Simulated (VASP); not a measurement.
# Cr: relaxation of cell and atoms with revPBE

Cr:

```
CELL_PARAMETERS angstrom
2.56926 0.00000 0.00000
-1.28463 2.22504 0.00000
0.00000 0.00000 8.39120
ATOMIC_POSITIONS crystal
Cr 0.00000 0.00000 0.00000
Cr 0.00000 0.00000 0.50000
Cr 0.33333 0.66667 0.25000
Cr 0.66667 0.33333 0.75000
```

This isn't the form of Cr at room conditions, which is bcc.

* Program: VASP 6.6.1
* Task: relaxation of cell and atoms
* Functional: revPBE
* Potentials or basis: VASP PAW PBE potentials, release 64 (Cr_pv)
* Cutoff: 500 eV
* k mesh: 14 × 14 × 4
* Occupations: fermi-dirac, width 0.05 eV
* Spin: collinear spin, antiferromagnetic start
* Starting moments: [1.5, 1.5, -1.5, -1.5] μB
* Dipole correction: no
* Further INCAR settings: ALGO = Normal; EDIFF = 1e-07; IBRION = 2; EDIFFG = -0.01; NSW = 80; ISIF = 3

```yaml
Relaxed_volume: 12.05 Å³/atom
Relaxed_cell: a = 2.509 Å, b = 2.509 Å, c = 8.845 Å, α = 90.00°, β = 90.00°, γ = 120.00°
Space_group_after_relaxing_to_0.1_Å: P6_3/mmc (No. 194)
Energy_gained_by_relaxing: 23.5 meV/atom
Ionic_steps: 8
Pressure_after_relaxing: -0.1 GPa
Net_moment: 0.00 μB per cell
Valence_electrons_inside_the_program's_atomic_spheres: Cr 11.00
```

Stress tensor (GPa, compression positive):
```
-0.12  0.00  0.00
 0.00 -0.12  0.00
 0.00  0.00  0.00
```

Step by step:
```csv
step,energy change (eV),largest force (eV/Å),pressure (GPa),volume (Å³)
1,0.0000,0.0000,0.77,47.97
2,-0.0379,0.0000,-1.10,48.36
3,-0.0813,0.0000,-3.93,49.03
4,-0.0914,0.0000,-1.57,48.55
5,-0.0914,0.0000,-1.59,48.56
6,-0.0937,0.0000,-0.70,48.35
7,-0.0941,0.0000,-0.11,48.22
8,-0.0941,0.0000,-0.08,48.22
```

Final structure:
```xyz
4
Lattice="2.5089 0.0000 0.0000 -1.2544 2.1728 0.0000 0.0000 0.0000 8.8448" Properties=species:S:1:pos:R:3 pbc="T T T"
Cr    0.0000    0.0000    0.0000
Cr    0.0000    0.0000    4.4224
Cr    0.0000    1.4485    2.2112
Cr    1.2544    0.7243    6.6336
```

Levels at points of the mesh, in eV from the Fermi level:
Spin up:
| k point | band 22 | band 23 | band 24 | band 25 | band 26 | band 27 |
| --- | --- | --- | --- | --- | --- | --- |
| (0.00, 0.00, 0.00) | -0.34 | -0.34 | -0.19 | -0.19 | -0.13 | -0.08 |
| (0.50, 0.00, 0.00) | -0.30 | -0.20 | 0.90 | 0.91 | 1.70 | 2.26 |
| (0.00, 0.00, 0.50) | -0.36 | -0.36 | -0.36 | -0.17 | -0.17 | -0.17 |
| (0.50, 0.00, 0.50) | 0.10 | 0.10 | 0.10 | 0.63 | 0.63 | 1.84 |
Spin down:
```csv
k point,band 21,band 22,band 23,band 24,band 25,band 26,band 27,band 28
"(0.00, 0.00, 0.00)",-0.43,-0.34,-0.34,-0.19,-0.19,-0.13,-0.08,-0.08
"(0.50, 0.00, 0.00)",-0.74,-0.30,-0.20,0.90,0.91,1.70,2.26,2.28
"(0.00, 0.00, 0.50)",-0.36,-0.36,-0.36,-0.36,-0.17,-0.17,-0.17,-0.17
"(0.50, 0.00, 0.50)",0.10,0.10,0.10,0.10,0.63,0.63,1.84,1.84
```

It took 29 min on 1 thread of Oxide Virtual Turin-like Processor, on a shared host, peak memory 0.24 GiB.

Caveat: the highest band isn't always empty, so the run may have too few bands; the moments typed at the start vanished in this run; the PAW data sets were made with another functional, which shifts forces and pressure a little.

Follow-up:

The output of the VASP run above holds a warning:

```
Your highest band is occupied at some k-points! Unless you are
performing a calculation for an insulator or semiconductor, without
unoccupied bands, you have included TOO FEW BANDS!! Please increase
the parameter NBANDS in file INCAR to ensure that the highest band
is unoccupied at all k-points. It is always recommended to include
a few unoccupied bands to accelerate the convergence of
molecular-dynamics runs (even for insulators or semiconductors),
since the presence of unoccupied bands improves wavefunction
prediction and helps to suppress 'band-crossings'.
```

With 28 bands the highest one wasn't always empty. A run without an empty band can't tell whether further states should be occupied, and if they should, its results are off.

The run was repeated with this line in the INCAR, and nothing else changed:

```
NBANDS = 40
```

The warning no longer appears.

|  | first run | second run |
| --- | --- | --- |
| relaxed volume per atom (Å³) | 12.05 | 12.05 |
| relaxed length of the first cell vector (Å) | 2.509 | 2.509 |
| relaxed length of the third cell vector (Å) | 8.845 | 8.846 |

Here the values hardly move, which could only be known by checking.

Both runs used VASP 6.6.1, the later one in a build with local bug fixes. The second took 12 min on one core of an Intel Xeon 6975P-C, on a shared host.

The run was started with:

```sh
cat potpaw_PBE.64/Cr_pv/POTCAR > POTCAR
mpirun -np 1 vasp_std > vasp.out
```
